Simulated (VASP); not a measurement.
MgO:

```xyz
4
Lattice="1.5430 -4.0654 0.0000 1.5430 4.0654 0.0000 0.0000 0.0000 3.0729" Properties=species:S:1:pos:R:3 pbc="T T T"
Mg    1.5430    1.1838    2.3047
Mg    1.5430   -1.1838    0.7682
O     1.5430    3.4344    2.3047
O     1.5430   -3.4344    0.7682
```

- Program: VASP 6.6.1
- Task: relaxation of cell and atoms
- Functional: PBE
- Potentials or basis: VASP PAW PBE potentials, release 64 (Mg_sv, O)
- Cutoff: 600 eV
- k mesh: 6 × 6 × 6
- Occupations: gaussian, width 0.1 eV
- Spin: no spin polarisation

At the start: pressure 17.7 GPa; volume 9.64 Å³/atom.

Where does the relaxation end?

Over 15 steps the energy falls by 1186.4 meV/atom and the volume is 10.19 Å³/atom (+5.7 %); space group Cmcm (No. 63, to 0.1 Å) before and after.

The path:
| step | energy change (eV) | largest force (eV/Å) | pressure (GPa) | volume (Å³) |
| --- | --- | --- | --- | --- |
| 1 | 0.0000 | 8.6496 | 17.74 | 38.55 |
| 2 | -3.8018 | 0.2644 | -15.41 | 44.25 |
| 3 | -3.9107 | 1.1467 | -13.23 | 43.30 |
| 4 | -4.4545 | 0.2193 | 2.77 | 38.65 |
| 5 | -4.4609 | 0.3800 | 4.81 | 38.22 |
| 6 | -4.6314 | 0.5496 | 3.59 | 38.77 |
| 7 | -4.6543 | 0.8151 | 3.54 | 39.09 |
| 8 | -4.6567 | 0.7702 | 3.51 | 39.04 |
| 9 | -4.7146 | 0.4025 | -1.41 | 40.53 |
| 10 | -4.7157 | 0.3569 | -2.09 | 40.74 |
| 11 | -4.7389 | 0.2101 | 0.65 | 40.33 |
| 12 | -4.7399 | 0.1810 | 1.36 | 40.23 |
| 13 | -4.7448 | 0.0423 | 0.06 | 40.69 |
| 14 | -4.7448 | 0.0421 | 0.08 | 40.68 |
| 15 | -4.7455 | 0.0125 | -0.16 | 40.76 |

Final structure:
```yaml
crystal:
  lattice:
    - [1.43118, -4.78439, 0.00000]
    - [1.43118, 4.78439, 0.00000]
    - [0.00000, 0.00000, 2.97666]
  atoms:
    - { symbol: Mg, position: [0.35872, 0.64128, 0.75000] }
    - { symbol: Mg, position: [0.64128, 0.35872, 0.25000] }
    - { symbol: O, position: [0.13721, 0.86279, 0.75000] }
    - { symbol: O, position: [0.86279, 0.13721, 0.25000] }
```

Caveat: the cutoff is under 1.25 times the usual one of these potentials, so pressure, stress and relaxed cells hold a basis-set (Pulay) error.

A second look at the settings:

A setting needs another look in the VASP run above. ENCUT = 600 eV leaves little margin over the default cutoff (ENMAX) of the Mg_sv potential. An incomplete basis shows most in the stress, where it acts as a false pressure (Pulay stress), and so also in a relaxed cell. The usual choice for stresses is about 1.3 times the largest ENMAX.

The run was repeated with this line in the INCAR, and nothing else changed:

```
ENCUT = 650
```

|  | first run | second run |
| --- | --- | --- |
| relaxed volume per atom (Å³) | 10.19 | 10.41 |
| relaxed length of the first cell vector (Å) | 4.994 | 5.126 |
| relaxed length of the third cell vector (Å) | 2.977 | 2.954 |

With the change the relaxed volume per atom grows by 0.22 Å³ (2.2 %). As far as this setting goes, the second run's values are the better ones. But the second run ends far from its input cell, whose plane waves it kept, so it should be relaxed again from there. The other settings and the input cell are as before, and weren't tested.

Both runs used VASP 6.6.1, the later one in a build with local bug fixes that don't change this comparison. The second took 298 s on one core of an Intel Xeon 6975P-C, on a shared host.

Launch command:

```sh
cat potpaw_PBE.64/Mg_sv/POTCAR potpaw_PBE.64/O/POTCAR > POTCAR
mpirun -np 1 vasp_std > vasp.out
```
